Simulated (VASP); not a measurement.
## HfS2: direct quasiparticle gap against ratio of the in-plane lattice constants, fitted and tested on a withheld row

System: HfS2, 1 Hf and 2 S in the cell, space group P-3m1. From the study “HfS2: quasiparticle gap under strain”.

Method: GW series: G0W0 on PBE; plane waves and PAW (VASP 6.6.1). A straight line through gap against the logarithm of the in-plane lattice constant has a slope of +8.47 eV for G0W0 and +5.97 eV for PBE, but the slopes can't be compared, since the line misses the PBE points by up to 37 meV; it misses the G0W0 points by up to 37 meV, so the series bends or the band edge changes place. A parabola through the other points puts the gap at ratio 1.01 at 2.396 eV, against 2.410 eV computed; left out in turn, the inner points are missed by up to 16 meV. Spin-orbit coupling is left out; with Hf in the cell it can split or shift band edges, by an amount that depends on which atoms form them and isn't tested here.

Computed values, one withheld:

```csv
ratio of the in-plane lattice constants,direct quasiparticle gap (eV)
0.98,3.1292
0.99,?
1,3.1854
1.01,3.2057
1.02,3.2176
```

**Question.** Fit the rows given and predict the direct quasiparticle gap at ratio of the in-plane lattice constants = 0.99.

**Law.** While the same band edges bound the gap, it moves smoothly with strain; a parabola in u = ln(a/a0) holds the slope and its change. The axis out of the plane and the fractional positions are held. In symbols, E_g = c0 + c1 u + c2 u², with direct quasiparticle gap in eV.

**Fit.** Least squares on 4 rows gives c0 = 3.18596, c1 = 2.2071 and c2 = -30.0415.

```csv
ratio of the in-plane lattice constants,u,computed,fit,computed − fit
0.98,-0.020203,3.1292,3.12911,0.00009
1,0,3.1854,3.18596,-0.00056
1.01,0.0099503,3.2057,3.20495,0.00075
1.02,0.019803,3.2176,3.21789,-0.00029
```

The slope at u = 0 is 0.0221 eV for each per cent of in-plane strain.

**Prediction.** At ratio of the in-plane lattice constants = 0.99, u = -0.01005, so the law predicts 3.16074 eV. The computed value is 3.1594 eV, 0.00134 below the prediction (under 0.1 % of it). The row lies between fitted rows, so this is an interpolation.

Measured cost of this study's runs, whether or not they are used above (VASP, PBE, HfS2, 3 atoms), all on 8 MPI ranks of AMD EPYC 7R43 (Zen 3), shared host:

| run | k-mesh | cutoff | bands | screening cutoff | runs | wall time |
| --- | --- | --- | --- | --- | --- | --- |
| relaxation of atoms | 7×7×4 | 410 eV | – | – | 1 | 18 s |
| SCF and bands | 6×6×4 | 330 eV | – | – | 1 | 19 s |
| empty bands | 6×6×4 | 330 eV | – | – | 5 | 17 to 19 s each |
| G0W0 | 6×6×4 | 330 eV | 296 | 150 eV | 5 | 14 to 28 min each |
| SCF | 6×6×4 | 330 eV | – | – | 4 | 8.8 to 15 s each |

Each time is that of one step. Some steps read the files of earlier runs, which need not all be listed here.

## Correction: the frequency grid was too coarse

One thing was left open. The log of the run of G0W0 on PBE for HfS2 with 296 bands and a gap of 2.432 eV says:

```text
 -----------------------------------------------------------------------------
|                                                                             |
|           W    W    AA    RRRRR   N    N  II  N    N   GGGG   !!!           |
|           W    W   A  A   R    R  NN   N  II  NN   N  G    G  !!!           |
|           W    W  A    A  R    R  N N  N  II  N N  N  G       !!!           |
|           W WW W  AAAAAA  RRRRR   N  N N  II  N  N N  G  GGG   !            |
|           WW  WW  A    A  R   R   N   NN  II  N   NN  G    G                |
|           W    W  A    A  R    R  N    N  II  N    N   GGGG   !!!           |
|                                                                             |
|     Automatic setting of frequency mesh for GW failed. Frequency mesh       |
|     properly not suitable for determining QP energies. Consider             |
|     increasing number of kpoints.                                           |
|                                                                             |
 -----------------------------------------------------------------------------
```

With NOMEGA = 48 and the range left to VASP, the grid reaches 351 eV, and near 10 eV its points lie 0.80 eV apart. Its first step, 0.94 eV, is too large beside a starting gap of 1.21 eV. The warning suggests more k points, but the grid itself can be refined on the same mesh. Unless CSHIFT is set, fewer frequencies also mean a wider broadening of the response, and a wide broadening shifts the quasiparticle levels.

The rerun takes more frequencies, sets the end of the grid's dense part (OMEGAMAX), and fixes CSHIFT so that grid and broadening can be tested one at a time. After a fresh ground state and empty bands, the GW step runs with these changes:

```diff
-NOMEGA = 48
+NOMEGA = 384
+MAXMEM = 1400
+OMEGAMAX = 30
+CSHIFT = 0.2
```

MAXMEM only caps each rank's memory. The series that tests it:

| run | NOMEGA | OMEGAMAX (eV) | CSHIFT (eV) | spacing near 10 eV (eV) | grid warning | gap (eV) | wall time |
| --- | --- | --- | --- | --- | --- | --- | --- |
| first run | 48 | default | default | 0.80 | yes | 2.432 | 15 min |
| the same again | 48 | default | default | 0.80 | yes | 2.432 | 13 min |
| test | 192 | 30 | 0.4 | 0.31 | no | 2.224 | 13 min |
| test | 192 | 30 | 0.2 | 0.31 | no | 2.204 | 9.5 min |
| rerun | 384 | 30 | 0.2 | 0.15 | no | 2.200 | 11 min |

Doubling the grid from 192 to 384 points moves the gap by 3 meV, and the warning is gone. Halving the broadening from 0.4 to 0.2 eV moves it by 21 meV. The rerun is thus converged in the frequency integration to about 0.02 eV. Differences are taken before rounding. The first run was on 8 MPI ranks of AMD EPYC 7R43 (Zen 3), shared host. The new runs used another build of VASP 6.6.1, on 8 MPI ranks of AMD EPYC (Zen 4) in a virtual machine, shared host.

Each of these GW runs was repeated in this way:

| run | first gap (eV) | rerun (eV) | change (eV) | direct gap (eV) | NOMEGA | last doubling (eV) | wall time, on various hosts |
| --- | --- | --- | --- | --- | --- | --- | --- |
| G0W0 on PBE, first cell vector 3.640 Å | 2.334 | 2.120 | -0.214 | 3.185 → 2.943 | 48 → 384 | -0.002 | 28 min (8 ranks) → 14 min (8 ranks) |
| G0W0 on PBE, first cell vector 3.567 Å | 2.103 | 1.894 | -0.209 | 3.129 → 2.890 | 48 → 384 | -0.001 | 15 min (8 ranks) → 12 min (8 ranks) |
| G0W0 on PBE, first cell vector 3.676 Å | 2.410 | 2.182 | -0.228 | 3.206 → 2.961 | 48 → 384 | -0.003 | 17 min (8 ranks) → 20 min (8 ranks) |
| G0W0 on PBE, first cell vector 3.712 Å | 2.432 | 2.200 | -0.232 | 3.218 → 2.968 | 48 → 384 | -0.003 | 15 min (8 ranks) → 11 min (8 ranks) |

The coarse grids put every gap too high, by 0.21 to 0.23 eV. The reruns' values replace them. Differences between these gaps change by up to 0.023 eV. The slope of the gap against ln a (from 5 runs) becomes 7.84 eV in place of 8.47 eV. Any other number above that rests on the quasiparticle levels is still that of the coarse grid. The reruns keep the bands, response cutoff and k mesh of the first, so they say nothing about convergence in those.

[Lines on the potential files, build, host, timing and source positions are cut from VASP's logs without a mark.]

[Logs are printed without paths, hosts, clocks, repeated set-up lines and the standing remarks that a program may print on its own settings, such as how far it seeks lower states.]

[Hosts, paths, dates, database ids (printed as entryN), source tags and the programs' standing remarks are cut or masked in the printed files.]

[Pressures printed for these runs are not shown converged in the cutoff: they can be off by several GPa and have the wrong sign.]

[In band tables of VASP the shares of atoms and orbitals are scaled to a sum of 1 inside the atoms' spheres.]
